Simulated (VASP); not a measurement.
The system is GaIr5.

```
Ga Ir
1.0
     2.71800    0.00000    0.00000
    -1.35900    2.35386    0.00000
     0.00000    0.00000   13.32000
Ga Ir
1 5
Direct
  0.00000 0.00000 0.00000
  0.33333 0.66667 0.16667
  0.66667 0.33333 0.33333
  0.66667 0.33333 0.83333
  0.33333 0.66667 0.66667
  0.00000 0.00000 0.50000
```

| Item | Value |
| --- | --- |
| Program | VASP 6.6.1 |
| Task | relaxation of cell and atoms |
| Functional | PBE |
| Potentials or basis | VASP PAW PBE potentials, release 64 (Ga_d, Ir) |
| Cutoff | 600 eV |
| k mesh | 7 × 7 × 2 |
| Occupations | gaussian, width 0.2 eV |
| Spin | no spin polarisation |

At the start: pressure 8.2 GPa; volume 14.20 Å³/atom.

Problem. Where does the relaxation end?

Solution. Over 9 steps the energy falls by 29.0 meV/atom and the volume is 14.48 Å³/atom (+2.0 %); space group P-3m1 (No. 164, to 0.1 Å) before and after.

The path:
```csv
step,energy change (eV),largest force (eV/Å),pressure (GPa),volume (Å³)
1,0.0000,0.9118,8.17,85.22
2,0.3511,0.2088,-19.45,94.42
3,-0.0986,0.6529,-2.38,88.01
4,-0.0987,0.6599,-2.05,87.92
5,-0.1413,0.4736,0.60,87.01
6,-0.1414,0.4785,0.50,87.03
7,-0.1690,0.2545,-0.05,87.03
8,-0.1702,0.2532,-0.12,87.03
9,-0.1738,0.0501,0.22,86.91
```

Final structure:
```
CELL_PARAMETERS angstrom
2.75928 0.00000 0.00000
-1.37964 2.38960 0.00000
0.00000 0.00000 13.18085
ATOMIC_POSITIONS crystal
Ga 0.00000 0.00000 0.00000
Ir 0.33333 0.66667 0.15980
Ir 0.66667 0.33333 0.33168
Ir 0.66667 0.33333 0.84020
Ir 0.33333 0.66667 0.66832
Ir 0.00000 0.00000 0.50000
```

Caveat: the k points lie up to 0.38 Å⁻¹ apart in the final cell; the highest band isn't always empty, so the run may have too few bands; the relaxation stopped at a loose force limit of 0.08 eV/Å, so its end isn't a converged minimum.

The PBE cell relaxation behind this (6 atoms in its input) took 5.9 min (wall time) on one MPI rank of Intel Xeon Platinum 8488C (Sapphire Rapids). The command was `mpirun -np 1 vasp_std > vasp.out`. The host was shared with other jobs.

Follow-up:

The output of the VASP run above holds a warning:

```
Your highest band is occupied at some k-points! Unless you are
performing a calculation for an insulator or semiconductor, without
unoccupied bands, you have included TOO FEW BANDS!! Please increase
the parameter NBANDS in file INCAR to ensure that the highest band
is unoccupied at all k-points. It is always recommended to include
a few unoccupied bands to accelerate the convergence of
molecular-dynamics runs (even for insulators or semiconductors),
since the presence of unoccupied bands improves wavefunction
prediction and helps to suppress 'band-crossings'.
```

With 34 bands the highest one wasn't always empty. A run without an empty band can't tell whether further states should be occupied, and if they should, its results are off.

The run was repeated with this line in the INCAR, and nothing else changed:

```
NBANDS = 48
```

The warning no longer appears.

|  | first run | second run |
| --- | --- | --- |
| relaxed volume per atom (Å³) | 14.48 | 14.49 |
| relaxed length of the first cell vector (Å) | 2.759 | 2.760 |
| relaxed length of the third cell vector (Å) | 13.181 | 13.183 |

Here the values hardly move, which could only be known by checking.

Both runs used VASP 6.6.1, the later one in a build with local bug fixes. The second took 6.6 min on one core of an Intel Xeon 6975P-C, on a shared host.
